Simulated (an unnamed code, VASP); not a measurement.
# Cr: VASP beside the unnamed code

```
Cr
1.0
     2.49880    0.00000    0.00000
    -1.24940    2.16402    0.00000
     0.00000    0.00000    8.80149
Cr
4
Direct
  0.00000 0.00000 0.00000
  0.00000 0.00000 0.50000
  0.33333 0.66667 0.75000
  0.66667 0.33333 0.25000
```

Alike in both runs: task relaxation of cell and atoms; functional PBE; k mesh 21 × 21 × 6; occupations gaussian, width 0.1 eV; no spin polarisation.

|  | VASP | unnamed code |
| --- | --- | --- |
| version | VASP 6.6.1 | unnamed code |
| potentials or method | VASP PAW PBE potentials, release 64 (Cr_pv), cutoff 600 eV | scalar-relativistic, plane waves, PAW |
| valence electrons in the cell | 48 | 56 |

VASP gave:

* gap on the k mesh at the Fermi level, each at its own relaxed structure (eV): none
* relaxed volume (Å³/atom): 11.87
* relaxed length of the cell vector where the two differ most in proportion (Å): 2.495

Question: What did the unnamed code give for the same quantities?

Answer: gap on the k mesh at the Fermi level, each at its own relaxed structure (eV): none; relaxed volume (Å³/atom): 11.90; relaxed length of the cell vector where the two differ most in proportion (Å): 2.497.

A gap of «none» marks a metal or a gap that the smearing closes. VASP's potentials hold 48 valence electrons a cell and the unnamed code's 56, so a difference there can come from the potentials and not from the codes.

Noted on VASP's run: too few bands were computed for a metal, which may touch its energy and stress.

Follow-up:

The output of the VASP run above holds a warning:

```
Your highest band is occupied at some k-points! Unless you are
performing a calculation for an insulator or semiconductor, without
unoccupied bands, you have included TOO FEW BANDS!! Please increase
the parameter NBANDS in file INCAR to ensure that the highest band
is unoccupied at all k-points. It is always recommended to include
a few unoccupied bands to accelerate the convergence of
molecular-dynamics runs (even for insulators or semiconductors),
since the presence of unoccupied bands improves wavefunction
prediction and helps to suppress 'band-crossings'.
```

With 28 bands the highest one wasn't always empty. A run without an empty band can't tell whether further states should be occupied, and if they should, its results are off.

So the calculation was run again with this line in the INCAR, all else as before:

```
NBANDS = 40
```

The warning no longer appears.

|  | first run | second run |
| --- | --- | --- |
| relaxed volume per atom (Å³) | 11.87 | 11.87 |
| relaxed length of the first cell vector (Å) | 2.495 | 2.496 |

Here the values hardly move, which could only be known by checking.

Both runs used VASP 6.6.1, the later one in a build with local bug fixes.
